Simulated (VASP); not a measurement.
# Ir (P6_3/mmc) in VASP: a series of runs, part 3 of 3

VASP 6.6.1. The steps go on from the part before.

### Step 5. Relaxation of cell and atoms, PBE

This run uses another cell than the first one, of 14.15 Å³/atom, 0.869 times its volume.

INCAR

```
  PREC = Accurate
  ENCUT = 600
  EDIFF = 1E-7
  ISMEAR = -1
  SIGMA = 0.1
  LREAL = F
  LASPH = T
  NELM = 60
  ALGO = Normal
  ISIF = 3
  LWAVE = F
  LCHARG = F
  GGA = PE
  IBRION = 2
  NSW = 80
  EDIFFG = -0.01
```

KPOINTS

```
regular mesh
0
Gamma
  13 13 4
```

POSCAR

```
Ir
1.0
    2.7148619862      0.0000000000      0.0000000000
   -1.3574309931      2.3511394478      0.0000000000
    0.0000000000      0.0000000000      8.8667392469
Ir
4
Direct
    0.0000000000      0.0000000000      0.0000000000
    0.0000000000      0.0000000000      0.5000000000
    0.3333333333      0.6666666667      0.2500000000
    0.6666666667      0.3333333333      0.7500000000
```

Potentials or basis: VASP PAW PBE potentials, release 64 (Ir).

Command:

```sh
$ cat potpaw_PBE.64/Ir/POTCAR > POTCAR
$ mpirun -np 1 vasp_std > vasp.out
```

OUTCAR:

```text
PREC = Accurate
   ENCUT = 600
   EDIFF = 1E-7
   ISMEAR = -1
   LREAL = F
   LASPH = T
   NELM = 60
   ISIF = 3
   GGA = PE
   IBRION = 2
   NSW = 80
   EDIFFG = -0.01

 ion  position               nearest neighbor table
   1  0.000  0.000  0.000-   3 2.71   4 2.71   3 2.71   4 2.71   4 2.71   3 2.71
   2  0.000  0.000  0.500-   3 2.71   4 2.71   3 2.71   4 2.71   4 2.71   3 2.71
   3  0.333  0.667  0.250-   1 2.71   2 2.71   1 2.71   2 2.71   1 2.71   2 2.71
   4  0.667  0.333  0.750-   1 2.71   2 2.71   1 2.71   2 2.71   1 2.71   2 2.71

  LATTYP: Found a hexagonal cell.
 ALAT       =     2.7148619862
 C/A-ratio  =     3.2660000000

  Lattice vectors:

 A1 = (   2.7148619862,   0.0000000000,   0.0000000000)
 A2 = (  -1.3574309931,   2.3511394478,   0.0000000000)
 A3 = (   0.0000000000,   0.0000000000,   8.8667392469)

Analysis of symmetry for initial positions (statically):
=====================================================================
 Subroutine PRICEL returns:
 Original cell was already a primitive cell.

 Routine SETGRP: Setting up the symmetry group for a
 hexagonal supercell.

 Subroutine GETGRP returns: Found 24 space group operations
 (whereof 12 operations were pure point group operations)
 out of a pool of 24 trial point group operations.

The static configuration has the point symmetry D_3d.
 The point group associated with its full space group is D_6h.

Analysis of symmetry for dynamics (positions and initial velocities):
[... 151 lines left out ...]
 maximum number of plane-waves:      1932
 NGX is ok and might be reduce to    24
   NGX = 11   NGY = 11   NGZ = 35

--------------------------------------- Ionic step        1  -------------------------------------------

 number of electron      36.0000001 magnetization

 Free energy of the ion-electron system (eV)
  ---------------------------------------------------
  ext. energy  EPLUGINS =         0.00000000
  ---------------------------------------------------
  free energy    TOTEN  =       -35.27610692 eV

  energy without entropy =      -35.13980775  energy(sigma->0) =      -35.20795733

 E-fermi :  10.4506     XC(G=0): -13.9869

 val. band max:       10.4385093190   @ k =   0.3846   0.1538   0.0000
 cond. band min:      10.4646431414   @ k =   0.3846   0.2308   0.2500
 fundamental gap:      0.0261338225
 Fermi energy:        10.4506291619

 k-point     1 :       0.0000    0.0000    0.0000
  band No.  band energies     occupation
      1      -0.7144      2.00000
      2       1.4805      2.00000
      3       1.5078      2.00000
      4       2.3036      2.00000
      5       6.0162      2.00000
      6       6.0577      2.00000
[... 704 lines left out ...]
--------------------------------------- Ionic step        4  -------------------------------------------

 number of electron      35.9999998 magnetization

 Free energy of the ion-electron system (eV)
  ---------------------------------------------------
  ext. energy  EPLUGINS =         0.00000000
  ---------------------------------------------------
  free energy    TOTEN  =       -35.33008551 eV

  energy without entropy =      -35.18701237  energy(sigma->0) =      -35.25854894

 E-fermi :   9.9478     XC(G=0): -13.8149

 val. band max:        9.9377984566   @ k =   0.3846   0.1538   0.0000
 cond. band min:       9.9621326955   @ k =   0.3846   0.2308   0.2500
 fundamental gap:      0.0243342389
 Fermi energy:         9.9477694400

 k-point     1 :       0.0000    0.0000    0.0000
  band No.  band energies     occupation
      1      -0.9005      2.00000
      2       1.2472      2.00000
      3       1.2729      2.00000
      4       2.1097      2.00000
      5       5.7033      2.00000
      6       5.7425      2.00000
[... 622 lines left out ...]
  FREE ENERGIE OF THE ION-ELECTRON SYSTEM (eV)
  ---------------------------------------------------
  free  energy   TOTEN  =       -35.3300855146 eV

  energy  without entropy=      -35.1870123700  energy(sigma->0) =      -35.25854894

 reached required accuracy - stopping structural energy minimisation
```

OSZICAR:

```text
N       E                     dE             d eps       ncg     rms          rms(c)
DAV:   1     0.414951440460E+03    0.41495E+03   -0.18013E+04  2772   0.185E+03
DAV:   2    -0.834942104091E+01   -0.42330E+03   -0.40867E+03  2838   0.507E+02
[... 41 lines left out ...]
DAV:   1    -0.353304145570E+02   -0.45436E-03   -0.12747E-02  2778   0.138E+00    0.159E-01
DAV:   2    -0.353301162987E+02    0.29826E-03   -0.68729E-04  2794   0.274E-01    0.591E-02
DAV:   3    -0.353300832840E+02    0.33015E-04   -0.19326E-04  3644   0.133E-01    0.196E-02
DAV:   4    -0.353300857002E+02   -0.24162E-05   -0.96298E-06  2952   0.321E-02    0.499E-03
DAV:   5    -0.353300855835E+02    0.11675E-06   -0.22857E-06  4300   0.172E-02    0.261E-03
DAV:   6    -0.353300855146E+02    0.68828E-07   -0.51670E-07  2390   0.999E-03
   4 F= -.35330086E+02 E0= -.35258549E+02  d E =-.539786E-01
```

CONTCAR:

```text
Ir
   1.00000000000000
     2.7410346411396636   -0.0000000000000000    0.0000000000000000
    -1.3705173205698318    2.3738056318617162   -0.0000000000000000
    -0.0000000000000000    0.0000000000000000    8.9537963733863180
  Ir
     4
Direct
     0.0000000000000000    0.0000000000000000    0.0000000000000000
     0.0000000000000000    0.0000000000000000    0.5000000000000000
     0.3333333332999970    0.6666666667000030    0.2500000000000000
     0.6666666667000030    0.3333333332999970    0.7500000000000000

  0.00000000E+00  0.00000000E+00  0.00000000E+00
  0.00000000E+00  0.00000000E+00  0.00000000E+00
  0.00000000E+00  0.00000000E+00  0.00000000E+00
  0.00000000E+00  0.00000000E+00  0.00000000E+00
```

It took 2 min on 1 thread of Intel Xeon 6975P-C (Granite Rapids), shared host; peak memory 0.23 GiB.

Results:

| Property | Result |
| --- | --- |
| Free energy | -35.3301 eV |
| Relaxed volume | 14.56 Å³/atom |
| Relaxed cell | a = 2.741 Å, b = 2.741 Å, c = 8.954 Å, α = 90.00°, β = 90.00°, γ = 120.00° |
| Space group after relaxing (to 0.05 Å) | P6_3/mmc (No. 194) |
| Energy gained by relaxing | 13.5 meV/atom |
| Ionic steps | 4 |
| Pressure after relaxing | 0.0 GPa |

Step by step:
| step | energy change (eV) | largest force (eV/Å) | pressure (GPa) | volume (Å³) |
| --- | --- | --- | --- | --- |
| 1 | 0.0000 | 0.0000 | 10.77 | 56.60 |
| 2 | 0.5752 | 0.0000 | -27.75 | 64.75 |
| 3 | -0.0539 | 0.0000 | -0.47 | 58.34 |
| 4 | -0.0540 | 0.0000 | -0.03 | 58.26 |

Final structure:
```
Ir
1.0
     2.74103    0.00000    0.00000
    -1.37052    2.37381    0.00000
     0.00000    0.00000    8.95380
Ir
4
Direct
  0.00000 0.00000 0.00000
  0.00000 0.00000 0.50000
  0.33333 0.66667 0.25000
  0.66667 0.33333 0.75000
```

Caveat: the bands computed are all filled at some k points, so no gap is given; spin-orbit coupling is left out, which moves the levels of the heavy elements.

### Step 6. Overview

```tsv
task	spin	cell	k mesh	cutoff (eV)	smearing	gap on the mesh (eV)	pressure (GPa)
single point	off	a = 2.845, b = 2.845, c = 9.294 Å, angles 90.0, 90.0, 120.0°, 4 atoms	15 × 15 × 4	520	fermi-dirac 0.1 eV	none	-29.0
single point	off	a = 2.739, b = 2.739, c = 8.950 Å, angles 90.0, 90.0, 120.0°, 4 atoms	17 × 17 × 5	520	fermi-dirac 0.1 eV	none	0.4
single point	collinear, ferromagnetic start	a = 2.774, b = 2.774, c = 9.070 Å, angles 90.0, 90.0, 120.0°, 4 atoms	17 × 17 × 5	520	fermi-dirac 0.05 eV	none	-12.0
relaxation of cell and atoms	off	relaxed from a = 2.715, b = 2.715, c = 8.867 Å, angles 90.0, 90.0, 120.0°, 4 atoms	13 × 13 × 4	600	fermi-dirac 0.1 eV	-	0.0
```

Alike in all rows: level PBE; potentials or basis VASP PAW PBE potentials, release 64 (Ir).

Caveats: spin-orbit coupling is left out, which moves the levels of the heavy elements; the bands computed are all filled at some k points, so no gap is given (some runs).

Total energies depend on the potentials used, so only differences within one code and one set of settings carry meaning.

A second look at the settings:

The output of one of the VASP runs behind these results (Ir, PBE, 13×13×4 mesh) holds a warning:

```
Your highest band is occupied at some k-points! Unless you are
performing a calculation for an insulator or semiconductor, without
unoccupied bands, you have included TOO FEW BANDS!! Please increase
the parameter NBANDS in file INCAR to ensure that the highest band
is unoccupied at all k-points. It is always recommended to include
a few unoccupied bands to accelerate the convergence of
molecular-dynamics runs (even for insulators or semiconductors),
since the presence of unoccupied bands improves wavefunction
prediction and helps to suppress 'band-crossings'.
```

With 22 bands the highest one wasn't always empty. A run without an empty band can't tell whether further states should be occupied, and if they should, its results are off.

So the calculation was run again with this line in the INCAR, and nothing else changed:

```
NBANDS = 31
```

The warning no longer appears.

|  | first run | second run |
| --- | --- | --- |
| energy per atom, σ → 0 (eV) | -8.8146 | -8.8146 |
| relaxed volume per atom (Å³) | 14.56 | 14.57 |
| relaxed length of the first cell vector (Å) | 2.741 | 2.741 |
| relaxed length of the third cell vector (Å) | 8.954 | 8.954 |

Here the values hardly move, which could only be known by checking.

Both runs used VASP 6.6.1, the later one in a build with local bug fixes. The second took 208 s on one core of an Intel Xeon 6975P-C, on a shared host.
